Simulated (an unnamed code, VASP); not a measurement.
# HfSeS in two plane-wave programs, part 2 of 3

Wanted: the spread between two codes on one cell, functional and k mesh. The cell is taken from a series of runs on this material, whose earlier steps may have relaxed, scaled, displaced or heated it; both programs get it as it stands.

VASP 6.6.1 and the unnamed code.

So far: The structure; the unnamed code: zone-centre phonons, LDA, pair 1.

## Step 3: VASP: zone-centre phonons, LDA, pair 1

Level of this step: LDA; plane waves and PAW (Hf_pv, S, Se) (VASP).

The same cell, functional (in two slightly different forms), mesh and smearing now go to VASP, with its own data sets.

Lines of VASP's logs that name or quote its potential files are left out.

The input, INCAR:

```
SYSTEM = HfSeS
PREC = Accurate
ENCUT = 500
EDIFF = 1E-08
NELM = 120
ISMEAR = 0
SIGMA = 0.02
LREAL = .FALSE.
ALGO = Normal
GGA = CA
NBANDS = 17
LASPH = .TRUE.
LORBIT = 11
LWAVE = .FALSE.
LCHARG = .FALSE.
ISIF = 2
LDIPOL = .TRUE.
IDIPOL = 3
DIPOL = 0.5 0.5 0.332
LVHAR = .TRUE.
IBRION = 8
GGA_COMPAT = .FALSE.
EFERMI = MIDGAP
NELMDL = -8
KPAR = 2
```

The input, POSCAR:

```
HfSeS
1.0
    3.5466921255      0.0000000000      0.0000000000
   -1.7733460627      3.0715254801      0.0000000000
    0.0000000000      0.0000000000     30.0000000000
Hf S Se
1 1 1
Direct
    0.0000000000      0.0000000000      0.3347233286
    0.3333333333      0.6666666667      0.3819666858
    0.6666666667      0.3333333333      0.2799766522
```

The input, KPOINTS:

```
Automatic mesh
0
Gamma
12 12 1
0 0 0
```

The projector-augmented-wave data sets are Hf_pv, S and Se (LDA family, release 64).

Command:

```console
> mpirun -np 2 vasp_std
```

Numbers of over 12 decimals in the logs are rounded to 6 here.

Log:

```text
[banner, memory and clock lines left out]
running    2 mpi-ranks, on    1 nodes
 distrk:  each k-point on    1 cores,    2 groups
 distr:  one band on    1 cores,    1 groups

 POSCAR found type information on POSCAR HfS Se
 POSCAR found :  3 types and       3 ions
 LDA part: xc-table for (Slater(with rela. corr.)+CA(PZ))
 , standard interpolation
 POSCAR, INCAR and KPOINTS ok, starting setup
 FFT: planning ... GRIDC
 FFT: planning ... GRID_SOFT
 FFT: planning ... GRID
 WAVECAR not read
 entering main loop
       N       E                     dE             d eps       ncg     rms          rms(c)
DAV:   1     0.110555999625E+03    0.11056E+03   -0.90755E+03   806   0.893E+02
DAV:   2    -0.115008303191E+02   -0.12206E+03   -0.11916E+03   886   0.169E+02
DAV:   3    -0.250078329476E+02   -0.13507E+02   -0.13460E+02   909   0.564E+01
DAV:   4    -0.252146990238E+02   -0.20687E+00   -0.20629E+00   947   0.849E+00
DAV:   5    -0.252199392673E+02   -0.52402E-02   -0.52372E-02   906   0.126E+00
DAV:   6    -0.252201706456E+02   -0.23138E-03   -0.23129E-03   956   0.267E-01
DAV:   7    -0.252201818463E+02   -0.11201E-04   -0.11200E-04   955   0.542E-02
DAV:   8    -0.252201823251E+02   -0.47881E-06   -0.47879E-06   988   0.105E-02    0.554E+01
DAV:   9    -0.239235922591E+02    0.12966E+01   -0.37907E+00   751   0.920E+00    0.391E+01
DAV:  10    -0.238523436238E+02    0.71249E-01   -0.18055E+00   907   0.760E+00    0.922E+00
DAV:  11    -0.237738985078E+02    0.78445E-01   -0.33741E-01   833   0.350E+00    0.248E+00
DAV:  12    -0.237718760954E+02    0.20224E-02   -0.39732E-02   937   0.113E+00    0.413E-01
DAV:  13    -0.237718769788E+02   -0.88347E-06   -0.32259E-03   906   0.324E-01    0.154E-01
DAV:  14    -0.237719516813E+02   -0.74702E-04   -0.28228E-04   851   0.104E-01    0.159E-01
[...]
DAV:  24    -0.237732403375E+02   -0.45909E-05   -0.10521E-07   829   0.878E-04    0.534E-04
DAV:  25    -0.237732440228E+02   -0.36853E-05   -0.85762E-08   792   0.728E-04    0.404E-04
DAV:  26    -0.237732457433E+02   -0.17205E-05   -0.26920E-08   806   0.396E-04    0.146E-04
DAV:  27    -0.237732463250E+02   -0.58174E-06   -0.48796E-09   720   0.180E-04    0.252E-04
DAV:  28    -0.237732466514E+02   -0.32635E-06   -0.18742E-09   699   0.163E-04    0.103E-04
DAV:  29    -0.237732467224E+02   -0.70952E-07    0.17858E-10   703   0.665E-05    0.759E-05
DAV:  30    -0.237732467474E+02   -0.25029E-07    0.36175E-10   642   0.347E-05    0.293E-05
DAV:  31    -0.237732467523E+02   -0.49204E-08    0.42406E-10   612   0.146E-05
   1 F= -.23773247E+02 E0= -.23773247E+02  d E =-.448959E-19
 Linear response reoptimize wavefunctions to high precision
DAV:   1    -0.237732467555E+02   -0.31516E-08    0.43854E-10   615   0.137E-05
DAV:   2    -0.237732467554E+02    0.54570E-11    0.44419E-10   579   0.462E-06
 Linear response DOF=           6
 Linear response progress:
  Degree of freedom:   1/  6
       N       E                     dE             d eps       ncg     rms          rms(c)
RMM:   1    -0.215648199942E+00   -0.21565E+00    0.39970E+00  2735   0.122E+01
RMM:   2    -0.217969296282E+00   -0.23211E-02   -0.39540E-02  3906   0.128E+00    0.576E-01
RMM:   3    -0.217592400703E+00    0.37690E-03   -0.17978E-03  5215   0.198E-01    0.214E-01
RMM:   4    -0.217255811357E+00    0.33659E-03   -0.18603E-04  5452   0.710E-02    0.150E-01
RMM:   5    -0.216946170321E+00    0.30964E-03   -0.42703E-05  5302   0.375E-02    0.127E-02
RMM:   6    -0.216921869707E+00    0.24301E-04   -0.40333E-06  5878   0.112E-02    0.568E-03
RMM:   7    -0.216925206456E+00   -0.33367E-05   -0.27244E-07  5445   0.440E-03    0.491E-03
RMM:   8    -0.216923631053E+00    0.15754E-05   -0.26184E-07  5804   0.151E-03    0.273E-03
RMM:   9    -0.216922911528E+00    0.71952E-06   -0.11245E-08  6123   0.656E-04    0.183E-04
RMM:  10    -0.216922842535E+00    0.68993E-07    0.11823E-07  6105   0.267E-04    0.805E-05
RMM:  11    -0.216922896368E+00   -0.53833E-07    0.16093E-08  6171   0.138E-04    0.754E-05
RMM:  12    -0.216922881341E+00    0.15027E-07    0.38496E-08  6014   0.792E-05    0.571E-05
[...]
RMM:  13    -0.265277563223E+00   -0.27106E-05   -0.37632E-06  1449   0.939E-04    0.399E-04
RMM:  14    -0.265276964761E+00    0.59846E-06   -0.13092E-06  1296   0.120E-03    0.249E-04
RMM:  15    -0.265276077144E+00    0.88762E-06   -0.13564E-06  1292   0.849E-04    0.363E-04
RMM:  16    -0.265273970136E+00    0.21070E-05   -0.36953E-07  1369   0.428E-04    0.166E-04
RMM:  17    -0.265271874409E+00    0.20957E-05   -0.55013E-08  1394   0.233E-04    0.126E-04
RMM:  18    -0.265269819033E+00    0.20554E-05   -0.57382E-08  1367   0.183E-04    0.984E-05
RMM:  19    -0.265268703999E+00    0.11150E-05   -0.89806E-08  1407   0.102E-04    0.221E-05
RMM:  20    -0.265268376427E+00    0.32757E-06   -0.12263E-07  1422   0.592E-05    0.259E-05
RMM:  21    -0.265268272161E+00    0.10427E-06   -0.34786E-08  1387   0.489E-05    0.338E-06
RMM:  22    -0.265268261610E+00    0.10551E-07   -0.16182E-08  1440   0.348E-05    0.446E-06
RMM:  23    -0.265268291343E+00   -0.29732E-07   -0.47779E-09  1335   0.323E-05    0.327E-06
RMM:  24    -0.265268319210E+00   -0.27867E-07    0.42460E-09  1358   0.285E-05    0.124E-06
RMM:  25    -0.265268372915E+00   -0.53705E-07   -0.23825E-10  1301   0.283E-05    0.970E-07
[...]
RMM:  14    -0.102220242371E+00   -0.47382E-07   -0.54865E-08  4806   0.374E-05    0.691E-04
RMM:  15    -0.102220390111E+00   -0.14774E-06    0.21904E-08  4424   0.636E-05    0.416E-05
RMM:  16    -0.102220375333E+00    0.14778E-07    0.99970E-08  4624   0.302E-05    0.160E-05
RMM:  17    -0.102220370271E+00    0.50628E-08   -0.12724E-08  4226   0.239E-05    0.168E-06
 first order change of Fermi-energy   0.13324E-02
 force on displaced ion       2 direction 1 :  -5.535   0.001   0.001
 Linear response progress:
  Degree of freedom:   4/  6
       N       E                     dE             d eps       ncg     rms          rms(c)
RMM:   1    -0.165021401512E+00   -0.16502E+00   -0.86223E-02  1626   0.215E+00
RMM:   2    -0.138543342433E+00    0.26478E-01   -0.12540E-02  1126   0.561E-01    0.754E-01
RMM:   3    -0.136129930447E+00    0.24134E-02   -0.62069E-03  1064   0.287E-01    0.303E-01
[... 12 lines left out ...]
RMM:  16    -0.136538852022E+00    0.14268E-05    0.57020E-08  1248   0.165E-04    0.275E-05
RMM:  17    -0.136538149731E+00    0.70229E-06    0.33877E-08  1241   0.989E-05    0.423E-05
RMM:  18    -0.136537836580E+00    0.31315E-06    0.25966E-08  1232   0.571E-05    0.190E-05
RMM:  19    -0.136537677773E+00    0.15881E-06    0.39641E-08  1160   0.453E-05    0.524E-06
RMM:  20    -0.136537669844E+00    0.79291E-08   -0.13174E-08  1137   0.309E-05    0.236E-06
 first order change of Fermi-energy  -0.11682E+01
 force on displaced ion       2 direction 3 :   0.000  -0.000 -10.180
 Linear response progress:
  Degree of freedom:   5/  6
       N       E                     dE             d eps       ncg     rms          rms(c)
RMM:   1    -0.761015269805E-01   -0.76102E-01    0.59640E-02  6186   0.139E+00
RMM:   2    -0.779009973809E-01   -0.17995E-02   -0.23029E-03  4524   0.245E-01    0.358E-01
RMM:   3    -0.780781724569E-01   -0.17718E-03   -0.36921E-04  4379   0.867E-02    0.228E-01
RMM:   4    -0.785409961586E-01   -0.46282E-03   -0.22091E-04  4342   0.748E-02    0.283E-02
RMM:   5    -0.784112735003E-01    0.12972E-03   -0.18672E-05  4330   0.215E-02    0.171E-02
RMM:   6    -0.784007088925E-01    0.10565E-04   -0.21143E-06  4730   0.646E-03    0.864E-03
RMM:   7    -0.784171814470E-01   -0.16473E-04   -0.40608E-07  4343   0.325E-03    0.343E-03
RMM:   8    -0.784146614331E-01    0.25200E-05   -0.67113E-08  4704   0.846E-04    0.239E-03
RMM:   9    -0.784144871812E-01    0.17425E-06   -0.63149E-08  4590   0.293E-04    0.658E-04
RMM:  10    -0.784137233191E-01    0.76386E-06    0.21748E-08  4347   0.310E-04    0.142E-04
RMM:  11    -0.784136433783E-01    0.79941E-07   -0.52092E-08  4714   0.800E-05    0.334E-05
RMM:  12    -0.784136796636E-01   -0.36285E-07   -0.20786E-08  4845   0.325E-05    0.137E-05
RMM:  13    -0.784137015605E-01   -0.21897E-07   -0.36053E-09  4798   0.154E-05    0.470E-06
RMM:  14    -0.784137098303E-01   -0.82698E-08    0.74557E-09  4401   0.995E-06    0.479E-06
 first order change of Fermi-energy   0.11984E+00
 force on displaced ion       3 direction 1 :  -3.730   0.000  -0.001
 Linear response progress:
  Degree of freedom:   6/  6
       N       E                     dE             d eps       ncg     rms          rms(c)
RMM:   1    -0.142543196327E+00   -0.14254E+00   -0.32932E-02  1654   0.181E+00
RMM:   2    -0.117151836052E+00    0.25391E-01   -0.96451E-03  1164   0.532E-01    0.615E-01
RMM:   3    -0.114989643453E+00    0.21622E-02   -0.59780E-03  1078   0.278E-01    0.384E-01
RMM:   4    -0.114860313215E+00    0.12933E-03   -0.57824E-04  1003   0.111E-01    0.166E-01
RMM:   5    -0.115014628516E+00   -0.15432E-03   -0.11336E-04  1202   0.445E-02    0.391E-02
RMM:   6    -0.115112864843E+00   -0.98236E-04   -0.15667E-05  1118   0.160E-02    0.130E-02
RMM:   7    -0.115164576188E+00   -0.51711E-04   -0.25825E-06  1155   0.713E-03    0.454E-03
RMM:   8    -0.115226074923E+00   -0.61499E-04   -0.21620E-06  1056   0.528E-03    0.142E-03
RMM:   9    -0.115247121937E+00   -0.21047E-04   -0.41923E-07  1143   0.209E-03    0.991E-04
RMM:  10    -0.115288108763E+00   -0.40987E-04   -0.14088E-06  1140   0.317E-03    0.126E-03
RMM:  11    -0.115286456697E+00    0.16521E-05   -0.94770E-08  1168   0.703E-04    0.615E-04
RMM:  12    -0.115300634416E+00   -0.14178E-04   -0.30425E-07  1168   0.134E-03    0.509E-04
RMM:  13    -0.115304662063E+00   -0.40276E-05   -0.53782E-07  1236   0.118E-03    0.405E-04
RMM:  14    -0.115304249308E+00    0.41276E-06    0.16113E-07  1169   0.206E-04    0.248E-04
[...]
RMM:  20    -0.115300348555E+00    0.73562E-07   -0.13592E-08  1224   0.290E-05    0.854E-06
RMM:  21    -0.115300314727E+00    0.33828E-07   -0.11430E-08  1175   0.219E-05    0.310E-06
RMM:  22    -0.115300335891E+00   -0.21164E-07   -0.21515E-08  1140   0.164E-05    0.277E-06
RMM:  23    -0.115300384138E+00   -0.48247E-07   -0.18749E-08  1184   0.146E-05    0.246E-06
RMM:  24    -0.115300445709E+00   -0.61571E-07   -0.21492E-08  1128   0.133E-05    0.120E-06
RMM:  25    -0.115300491850E+00   -0.46141E-07   -0.15582E-08  1042   0.126E-05    0.145E-06
RMM:  26    -0.115300502877E+00   -0.11026E-07   -0.17123E-08  1034   0.124E-05    0.340E-07
RMM:  27    -0.115300504796E+00   -0.19195E-08   -0.11568E-08   889   0.119E-05    0.318E-07
 first order change of Fermi-energy  -0.88523E+00
 force on displaced ion       3 direction 3 :   0.000   0.000 -10.470
 Linear response finished
```

From OUTCAR (step 3):

```text
ion  position               nearest neighbor table
   1  0.000  0.000  0.335-   2 2.49   2 2.49   2 2.49   3 2.62   3 2.62   3 2.62
   2  0.333  0.667  0.382-   1 2.49   1 2.49   1 2.49
   3  0.667  0.333  0.280-   1 2.62   1 2.62   1 2.62

  LATTYP: Found a hexagonal cell.
 ALAT       =     3.5466921255
 C/A-ratio  =     8.4585858988

 Subroutine GETGRP returns: Found  6 space group operations
 (whereof  6 operations were pure point group operations)

The static configuration has the point symmetry C_3v.

 Found     19 irreducible k-points:

   k-points           NKPTS =     19   k-points in BZ     NKDIM =     19   number of bands    NBANDS=     17

   dimension x,y,z NGX =    28 NGY =   28 NGZ =  224
   dimension x,y,z NGXF=    56 NGYF=   56 NGZF=  448

   ENCUT  =  500.0 eV  36.75 Ry    6.06 a.u.   6.47  6.47 54.70*2*pi/ulx,y,z

   NELECT =      22.0000    total number of electrons

 k-points in reciprocal lattice and weights: Automatic mesh
   0.00000000  0.00000000  0.00000000       0.007
   0.08333333  0.00000000  0.00000000       0.042
   0.16666667  0.00000000  0.00000000       0.042
   0.25000000  0.00000000  0.00000000       0.042
   0.33333333 -0.00000000  0.00000000       0.042
   0.41666667 -0.00000000  0.00000000       0.042
   0.50000000  0.00000000  0.00000000       0.021
   0.08333333  0.08333333  0.00000000       0.042
   0.16666667  0.08333333  0.00000000       0.083
[...]
0.33333333  0.25000000  0.00000000       0.083
   0.33333333  0.33333333  0.00000000       0.014

 dipolmoment           0.000000      0.000000     -0.002088 electrons x Angstroem

 average (electrostatic) potential at core
       1 -46.5873       2 -95.3297       3 -67.3639

  Total        1.3814085      1.3814085     -0.0537389      0.0000000      0.0000000     -0.0000000
  in kB        6.7722635      6.7722635     -0.2634516      0.0000000      0.0000000     -0.0000000
  external PRESSURE =       4.4270251 kB  Pullay stress =       0.0000000 kB

  energy-cutoff  :      500.00
  volume of cell :      326.81
      direct lattice vectors                 reciprocal lattice vectors
     3.546692125  0.000000000  0.000000000     0.281952863  0.162785562  0.000000000
    -1.773346063  3.071525480  0.000000000     0.000000000  0.325571123  0.000000000
     0.000000000  0.000000000 30.000000000     0.000000000  0.000000000  0.033333333

 POSITION                                       TOTAL-FORCE (eV/Angst)
 -----------------------------------------------------------------------------------
      0.00000      0.00000     10.04170        -0.000000     -0.000000      0.022199
     -0.00000      2.04768     11.45900        -0.000000      0.000000     -0.024718
      1.77335      1.02384      8.39930         0.000000     -0.000000      0.002519
 -----------------------------------------------------------------------------------
    total drift:                               -0.000000      0.000000      0.000034

 Eigenvectors and eigenvalues of the dynamical matrix
 ----------------------------------------------------

   1 f  =    9.560330 THz    60.069325 2PiTHz  318.898283 cm-1    39.538330 meV
             X         Y         Z           dx          dy          dz
      0.000000  0.000000 10.041700     0.000000   -0.000000    0.407589
     -0.000000  2.047684 11.459001    -0.000000    0.000000   -0.911403
      1.773346  1.023842  8.399300     0.000000   -0.000000    0.056702

   2 f  =    6.972515 THz    43.809603 2PiTHz  232.578064 cm-1    28.835992 meV
             X         Y         Z           dx          dy          dz
      0.000000  0.000000 10.041700    -0.105706   -0.141454   -0.000000
     -0.000000  2.047684 11.459001     0.555770    0.743725   -0.000000
      1.773346  1.023842  8.399300    -0.195634   -0.261795    0.000000

   3 f  =    6.972515 THz    43.809603 2PiTHz  232.578064 cm-1    28.835992 meV
             X         Y         Z           dx          dy          dz
      0.000000  0.000000 10.041700     0.141454   -0.105706    0.000000
     -0.000000  2.047684 11.459001    -0.743725    0.555770    0.000000
      1.773346  1.023842  8.399300     0.261795   -0.195634   -0.000000

   4 f  =    6.912708 THz    43.433825 2PiTHz  230.583117 cm-1    28.588650 meV
             X         Y         Z           dx          dy          dz
      0.000000  0.000000 10.041700    -0.000000    0.000000    0.538196
     -0.000000  2.047684 11.459001     0.000000   -0.000000    0.189596
      1.773346  1.023842  8.399300    -0.000000    0.000000   -0.821218

   5 f  =    3.200139 THz    20.107063 2PiTHz  106.745131 cm-1    13.234704 meV
             X         Y         Z           dx          dy          dz
      0.000000  0.000000 10.041700     0.355451    0.475637   -0.000000
     -0.000000  2.047684 11.459001    -0.098370   -0.131632   -0.000000
      1.773346  1.023842  8.399300    -0.471516   -0.630946   -0.000000

   6 f  =    3.200139 THz    20.107063 2PiTHz  106.745131 cm-1    13.234704 meV
             X         Y         Z           dx          dy          dz
      0.000000  0.000000 10.041700     0.475637   -0.355451    0.000000
     -0.000000  2.047684 11.459001    -0.131632    0.098370   -0.000000
      1.773346  1.023842  8.399300    -0.630946    0.471516   -0.000000

   7 f/i=    0.002454 THz     0.015417 2PiTHz    0.081848 cm-1     0.010148 meV
             X         Y         Z           dx          dy          dz
      0.000000  0.000000 10.041700     0.784028    0.039242    0.000000
     -0.000000  2.047684 11.459001     0.332733    0.016654    0.000000
      1.773346  1.023842  8.399300     0.521621    0.026108    0.000000

   8 f/i=    0.002454 THz     0.015417 2PiTHz    0.081848 cm-1     0.010148 meV
             X         Y         Z           dx          dy          dz
      0.000000  0.000000 10.041700     0.039242   -0.784028   -0.000000
     -0.000000  2.047684 11.459001     0.016654   -0.332733   -0.000000
      1.773346  1.023842  8.399300     0.026108   -0.521621   -0.000000

   9 f/i=    0.593530 THz     3.729256 2PiTHz   19.798014 cm-1     2.454640 meV
             X         Y         Z           dx          dy          dz
      0.000000  0.000000 10.041700    -0.000000   -0.000000    0.737710
     -0.000000  2.047684 11.459001    -0.000000   -0.000000    0.365236
      1.773346  1.023842  8.399300    -0.000000   -0.000000    0.567791

 ELASTIC MODULI CONTR FROM IONIC RELAXATION (kBar)
 Direction    XX          YY          ZZ          XY          YZ          ZX
 --------------------------------------------------------------------------------
 XX        -102.9933    -56.0126   -153.0134     -0.0000     62.8990      0.0000
 YY         -56.0126   -102.9933   -153.0134     -0.0000    -62.8990     -0.0000
 ZZ        -153.0134   -153.0134   -296.9883     -0.0000     -0.0000     -0.0000
 XY          -0.0000     -0.0000     -0.0000    -23.4903     -0.0000     58.5398
 YZ          62.8990    -62.8990     -0.0000     -0.0000   -173.8055     -0.0000
 ZX           0.0000     -0.0000     -0.0000     58.5398     -0.0000   -148.8080
 --------------------------------------------------------------------------------

 vacuum level on the upper side and lower side of the slab         1.942         1.977
```

The gap is read on the k-mesh alone, so it is an upper bound where the band edges lie off the mesh. Energies printed during the response cycles are not total energies of the cell. Harder data sets than Hf_pv exist (the GW ones), and pressures, volumes and forces can shift noticeably with them.

## Step 4: Differences

Known differences besides the potentials themselves: the two LDA forms differ slightly; the unnamed code cuts the interaction across the vacuum, VASP repeats the sheet with a dipole correction (LDIPOL); the data sets hold 48 valence electrons in the unnamed code (on its PAW soft_1 files) and 22 in VASP; the cutoff is 420 eV in the unnamed code and 500 eV in VASP; VASP's log shows a relativistic correction to its local exchange, the unnamed code's none. Total energies have different zeros and are not compared.

Both answers:

```tsv
quantity	unnamed code	VASP	difference
frequency 1 of the sorted lists (cm⁻¹)	0.0	-19.8	+19.8
```

That frequency is where the two lists differ most. Here are all the zone-centre modes by rising frequency (cm⁻¹; imaginary ones negative). Three are rigid translations and should lie at zero:

```tsv
program	modes
unnamed code	0.0, 0.0, 0.0, 106.2, 106.2, 229.7, 232.6, 232.6, 325.1
VASP	-19.8, -0.1, -0.1, 106.7, 106.7, 230.6, 232.6, 232.6, 318.9
```

Not compared: the zone-centre modes one by one (VASP has an acoustic mode far from zero). Where the cell holds vacuum, a pressure given here is an average over it and none of the material.

## A fault in the set-up: the dipole correction in a response run

The input of VASP's phonon run in step 3 combines linear response (IBRION = 8) with the dipole correction (LDIPOL). VASP doesn't warn of that, but in this version the combination can spoil the modes that move atoms along the normal. The modes show it: a free slab can be moved in any direction at no cost, so three of them must be zero, yet only two lie within 10 cm⁻¹ of zero.

The rerun leaves the dipole correction out. Changes to INCAR:

```diff
-LDIPOL = .TRUE.
-IDIPOL = 3
-DIPOL = 0.5 0.5 0.332
-LVHAR = .TRUE.
-KPAR = 2
+KPAR = 4
```

KPAR shares the k points among the ranks. The runs side by side:

| run | LDIPOL |
| --- | --- |
| first run | on |
| rerun | off |
| finite displacements | on |

The modes in cm⁻¹, with imaginary ones negative and each column sorted, so that a row need not be the same vibration throughout:

| no. | first run | rerun | finite displacements | unnamed code, unchanged |
| --- | --- | --- | --- | --- |
| 1 | -19.8 | -0.3 | -0.1 | 0.0 |
| 2 | -0.1 | -0.3 | -0.1 | 0.0 |
| 3 | -0.1 | -0.1 | 0.0 | 0.0 |
| 4 | 106.7 | 106.8 | 106.8 | 106.2 |
| 5 | 106.7 | 106.8 | 106.8 | 106.2 |
| 6 | 230.6 | 230.2 | 230.3 | 229.7 |
| 7 | 232.6 | 232.1 | 232.6 | 232.6 |
| 8 | 232.6 | 232.1 | 232.6 | 232.6 |
| 9 | 318.9 | 325.9 | 326.3 | 325.1 |

Finite displacements (IBRION = 6) are an independent check, and do work with the dipole correction. Row by row, the rerun and that check differ by at most 0.6 cm⁻¹. The first run was on 2 MPI ranks of AMD EPYC 9R45 (Zen 5), shared host. The new runs used another build of VASP 6.6.1, on 4 MPI ranks of AMD EPYC (Zen 4) in a virtual machine, shared host.

Row by row, the first run and the rerun differ most at no. 1 (-19.8 against -0.3 cm⁻¹) and no. 9 (318.9 against 325.9 cm⁻¹). Row by row, the rerun and the unnamed code differ by at most 0.8 cm⁻¹. These values supersede the first ones. Other numbers and conclusions above still rest on the first settings, and may be off too.

(Part 2 of 3 ends here.)

[Lines on the potential files, build, host, timing and source positions are cut from VASP's logs without a mark.]

[Logs are printed without paths, hosts, clocks, repeated set-up lines and the standing remarks that a program may print on its own settings, such as how far it seeks lower states.]

[Hosts, paths, dates, database ids (printed as entryN), source tags and the programs' standing remarks are cut or masked in the printed files.]

[VASP runs that did not converge can be left out without a line of their own.]
